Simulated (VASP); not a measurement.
# Quasiparticle energies of BN in VASP, part 3 of 8

Aim: the quasiparticle gap of BN, and what it costs to get it. The cell has space group Fmm2, a computed entry that need not be the common form of this compound. The start is a computed cell from the Materials Project.

VASP 6.6.1, plane waves and PAW; the level of theory is named at each step.

So far, gap on the k-mesh (eV): step 3 (empty bands, functional LDA) 3.65.

## (4) evGW0 (continued)

Level of this step: evGW0 on LDA; plane waves and PAW (N_GW, B_GW) (VASP).

OUTCAR, selected parts (step 4):

```text
The static configuration has the point symmetry C_2v.

 Found     46 irreducible k-points:

   k-points           NKPTS =     46   k-points in BZ     NKDIM =    216   number of bands    NBANDS=    104

   NELECT =       8.0000    total number of electrons

 E-fermi :   3.7197

 QP shifts <psi_nk| G(iteration)W_0 |psi_nk>: iteration 1
 for sc-GW calculations column KS-energies equals QP-energies in previous step
 and V_xc(KS)=  KS-energies - (<T + V_ion + V_H > + <T+V_H+V_ion>^1  + <V_x>^1)
 k-point   1 :       0.0000    0.0000    0.0000
  band No.  KS-energies  QP-energies   sigma(KS)   V_xc(KS)     V^pw_x(r,r')   Z            occupation Imag(sigma)
      1     -15.7649     -17.7539     -18.6004     -15.8368     -26.4943       0.7197       2.0000       1.3049
      2      -2.6156      -3.6956     -15.8303     -14.3622     -19.2560       0.7357       2.0000       0.2244
      3       0.4575      -0.6257     -19.6840     -18.3170     -22.5977       0.7924       2.0000       0.1153
      4       0.4653      -0.6265     -19.7077     -18.3324     -22.6203       0.7939       2.0000       0.1161
      5       6.4053       7.0719      -7.7633      -8.5584      -3.9942       0.8383       0.0000      -0.0892
      6      13.2890      15.1415     -12.2793     -14.5818      -7.2367       0.8046       0.0000      -0.1172
      7      13.3506      15.2104     -12.3358     -14.6526      -7.2740       0.8027       0.0000      -0.1186
      8      14.7028      16.2530     -13.3951     -15.4814      -6.2764       0.7430       0.0000      -0.7117
    ...

 k-point   2 :       0.1667    0.0000   -0.0000
  band No.  KS-energies  QP-energies   sigma(KS)   V_xc(KS)     V^pw_x(r,r')   Z            occupation Imag(sigma)
      1     -15.2170     -17.2268     -18.7370     -15.9859     -26.4659       0.7305       2.0000       1.2549
      2      -2.0855      -3.1581     -15.8127     -14.3713     -19.0207       0.7441       2.0000       0.1992
      3      -1.4709      -2.7350     -19.1134     -17.4850     -22.4261       0.7762       2.0000       0.1419
      4      -0.4298      -1.5715     -19.3810     -17.9342     -22.4668       0.7891       2.0000       0.1245
      5       7.5519       8.2872      -8.0485      -8.9341      -4.1666       0.8303       0.0000      -0.0954
      6      12.9298      14.3709     -12.6259     -14.5529      -6.4045       0.7479       0.0000      -0.4103
      7      13.1140      14.7182     -11.9983     -14.0080      -6.8521       0.7982       0.0000      -0.1611
      8      15.5019      17.4121     -12.6945     -15.1209      -7.1690       0.7872       0.0000      -0.1688
    ...

 k-point   3 :       0.3333    0.0000    0.0000
  band No.  KS-energies  QP-energies   sigma(KS)   V_xc(KS)     V^pw_x(r,r')   Z            occupation Imag(sigma)
      1     -13.7448     -15.7327     -19.1474     -16.4816     -26.5039       0.7457       2.0000       1.1366
      2      -5.0216      -6.4962     -18.3142     -16.3317     -22.5774       0.7438       2.0000       0.2483
      3      -1.7892      -2.9992     -19.0777     -17.5144     -22.4951       0.7740       2.0000       0.1427
      4      -0.5301      -1.5311     -15.9742     -14.6654     -18.6085       0.7649       2.0000       0.1427
      5       8.5887       9.7328     -10.8886     -12.3346      -6.3613       0.7912       0.0000      -0.1297
      6      10.7597      11.7829      -9.5927     -10.8731      -4.7769       0.7991       0.0000      -0.1597
      7      13.0576      14.2982     -10.7059     -12.2416      -5.8302       0.8078       0.0000      -0.1432
      8      19.3986      20.6416      -9.8384     -11.4052      -3.8749       0.7934       0.0000      -0.5542
    ...

 QP shifts <psi_nk| G(iteration)W_0 |psi_nk>: iteration 2
 k-point   1 :       0.0000    0.0000    0.0000
  band No. old QP-enery  QP-energies   sigma(KS)   T+V_ion+V_H  V^pw_x(r,r')   Z            occupation Imag(sigma)
      1     -17.7539     -18.2607     -18.5262       0.0719     -26.4943       0.7236       2.0000       1.4026
      2      -3.6956      -3.9196     -15.7464      11.7466     -19.2560       0.7363       2.0000       0.2362
      3      -0.6261      -0.8164     -19.6389      18.7746     -22.5977       0.7988       2.0000       0.1185
      4      -0.6261      -0.8159     -19.6615      18.7977     -22.6203       0.7988       2.0000       0.1185
      5       7.0719       7.1806      -7.7630      14.9638      -3.9942       0.8434       0.0000      -0.0886
      6      15.1415      15.3930     -12.4162      27.8707      -7.2367       0.8036       0.0000      -0.1273
      7      15.2104      15.4658     -12.4745      28.0032      -7.2740       0.8024       0.0000      -0.1300
      8      16.2530      16.5514     -13.5315      30.1842      -6.2764       0.7468       0.0000      -0.8069
    ...

 QP shifts <psi_nk| G(iteration)W_0 |psi_nk>: iteration 3
 k-point   1 :       0.0000    0.0000    0.0000
  band No. old QP-enery  QP-energies   sigma(KS)   T+V_ion+V_H  V^pw_x(r,r')   Z            occupation Imag(sigma)
      1     -18.2607     -18.3720     -18.4872       0.0719     -26.4943       0.7201       2.0000       1.4433
      2      -3.9196      -3.9627     -15.7247      11.7466     -19.2560       0.7371       2.0000       0.2416
      3      -0.8162      -0.8516     -19.6350      18.7746     -22.5977       0.7988       2.0000       0.1189
      4      -0.8162      -0.8511     -19.6576      18.7977     -22.6203       0.7988       2.0000       0.1189
      5       7.1806       7.1976      -7.7630      14.9638      -3.9942       0.8437       0.0000      -0.0884
      6      15.3930      15.4301     -12.4317      27.8707      -7.2367       0.8059       0.0000      -0.1297
      7      15.4658      15.5035     -12.4906      28.0032      -7.2740       0.8047       0.0000      -0.1322
      8      16.5514      16.6059     -13.5609      30.1842      -6.2764       0.7577       0.0000      -0.8359
    ...

 QP shifts <psi_nk| G(iteration)W_0 |psi_nk>: iteration 4
 k-point   1 :       0.0000    0.0000    0.0000
  band No. old QP-enery  QP-energies   sigma(KS)   T+V_ion+V_H  V^pw_x(r,r')   Z            occupation Imag(sigma)
      1     -18.3720     -18.3963     -18.4777       0.0719     -26.4943       0.7195       2.0000       1.4536
      2      -3.9627      -3.9708     -15.7203      11.7466     -19.2560       0.7372       2.0000       0.2429
      3      -0.8513      -0.8586     -19.6350      18.7746     -22.5977       0.7991       2.0000       0.1190
      4      -0.8513      -0.8581     -19.6576      18.7977     -22.6203       0.7991       2.0000       0.1190
      5       7.1976       7.2002      -7.7631      14.9638      -3.9942       0.8437       0.0000      -0.0884
      6      15.4301      15.4358     -12.4336      27.8707      -7.2367       0.8067       0.0000      -0.1300
      7      15.5035      15.5092     -12.4927      28.0032      -7.2740       0.8046       0.0000      -0.1325
      8      16.6059      16.6146     -13.5668      30.1842      -6.2764       0.7585       0.0000      -0.8424
    ...

[... 7 parts as in an earlier step ...]

[... 26 further parts left out ...]
```

This step gave:

| Quantity | Value |
| --- | --- |
| quasiparticle gap on the mesh | 5.713 eV |
| smallest direct quasiparticle gap on the mesh | 6.671 eV |
| gap of the starting orbitals on the mesh | 3.649 eV |

QP gap by iteration, by row:

| iteration | gap (eV) | direct gap (eV) |
| --- | --- | --- |
| 1 | 5.408 | 6.333 |
| 2 | 5.666 | 6.618 |
| 3 | 5.707 | 6.663 |
| 4 | 5.713 | 6.671 |

GW takes the gap from 3.649 to 5.713 eV. The last pass still moved it by +7 meV. The mesh misses a band edge: at the starting level the path gave a gap 0.08 eV smaller. The value holds for 104 bands, ENCUTGW = 180 eV and this mesh, and isn't shown to be converged in them.

Wall times in the study that this comes from, which may hold more runs than are used here (VASP, BN, 2 atoms, k-mesh 6×6×6, cutoff 450 eV), all on 4 MPI ranks of Intel Xeon 6975P-C (Granite Rapids), shared host:

| run | level | bands | screening cutoff | wall time |
| --- | --- | --- | --- | --- |
| SCF and bands | LDA | – | – | 5.4 s |
| empty bands | LDA | – | – | 5 s |
| ALGO = EVGW0 | LDA | 104 | 180 eV | 8.4 min |
| ALGO = EVGW | LDA | 104 | 180 eV | 9.9 min |
| ALGO = QPGW0 | LDA | 104 | 180 eV | 34 min |
| SCF | LDA | – | – | 2 s |
| SCF | HSE06 | – | – | 92 s |
| empty bands | HSE06 | – | – | 4.8 min |
| G0W0 | HSE06 | 104 | 180 eV | 2 min |

Each time is that of one step. Some steps read the files of earlier runs, which need not all be listed here.

## Going back to the frequency grid

The frequency grid of the run of evGW0 on LDA for BN with 104 bands and a gap of 5.713 eV drew no warning, which doesn't mean that it is fine enough. NOMEGA = 48 has to cover frequencies up to 267 eV, and near 10 eV its points are 0.80 eV apart. A coarse grid also brings a wide broadening, because the default CSHIFT goes as OMEGAMAX/NOMEGA, and that shifts the quasiparticle levels.

The rerun takes more frequencies, sets the end of the grid's dense part (OMEGAMAX), and fixes CSHIFT so that grid and broadening can be tested one at a time. After a fresh ground state and empty bands, the GW step runs with these changes:

```diff
-NOMEGA = 48
+NOMEGA = 384
+MAXMEM = 1400
+OMEGAMAX = 30
+CSHIFT = 0.2
```

MAXMEM only caps each rank's memory. One finer run alone wouldn't show convergence, so it is part of a series:

| run | NOMEGA | OMEGAMAX (eV) | CSHIFT (eV) | spacing near 10 eV (eV) | gap (eV) | wall time |
| --- | --- | --- | --- | --- | --- | --- |
| first run | 48 | default | default | 0.80 | 5.713 | 8.4 min |
| the same again | 48 | default | default | 0.80 | 5.712 | 8.5 min |
| test | 192 | 30 | 0.4 | 0.30 | 5.700 | 10 min |
| test | 192 | 30 | 0.2 | 0.30 | 5.682 | 10 min |
| rerun | 384 | 30 | 0.2 | 0.15 | 5.683 | 11 min |

Doubling the grid from 192 to 384 points moves the gap by 1 meV. Halving the broadening from 0.4 to 0.2 eV moves it by 18 meV. So the frequency integration is now good to about 0.02 eV. The first run was on 4 MPI ranks of Intel Xeon 6975P-C (Granite Rapids), shared host. The new runs used another build of VASP 6.6.1, on 8 MPI ranks of AMD EPYC (Zen 3) in a virtual machine, shared host.

The quasiparticle gap on this mesh is 5.68 eV, not 5.71 eV: the first grid put it 0.03 eV too high. The GW correction to the starting gap is +2.03 eV in place of +2.06 eV. The smallest direct gap goes from 6.67 to 6.64 eV. Anything else that rests on VASP's first quasiparticle levels still carries the first grid's error. The reruns keep the bands, response cutoff and k mesh of the first, so they say nothing about convergence in those.

(Continued in part 4 of 8.)

[Lines on the potential files, build, host, timing and source positions are cut from VASP's logs without a mark.]

[Logs are printed without paths, hosts, clocks, repeated set-up lines and the standing remarks that a program may print on its own settings, such as how far it seeks lower states.]

[Hosts, paths, dates, database ids (printed as entryN), source tags and the programs' standing remarks are cut or masked in the printed files.]

[Pressures printed for these runs are not shown converged in the cutoff: they can be off by several GPa and have the wrong sign.]

[In band tables of VASP the shares of atoms and orbitals are scaled to a sum of 1 inside the atoms' spheres.]
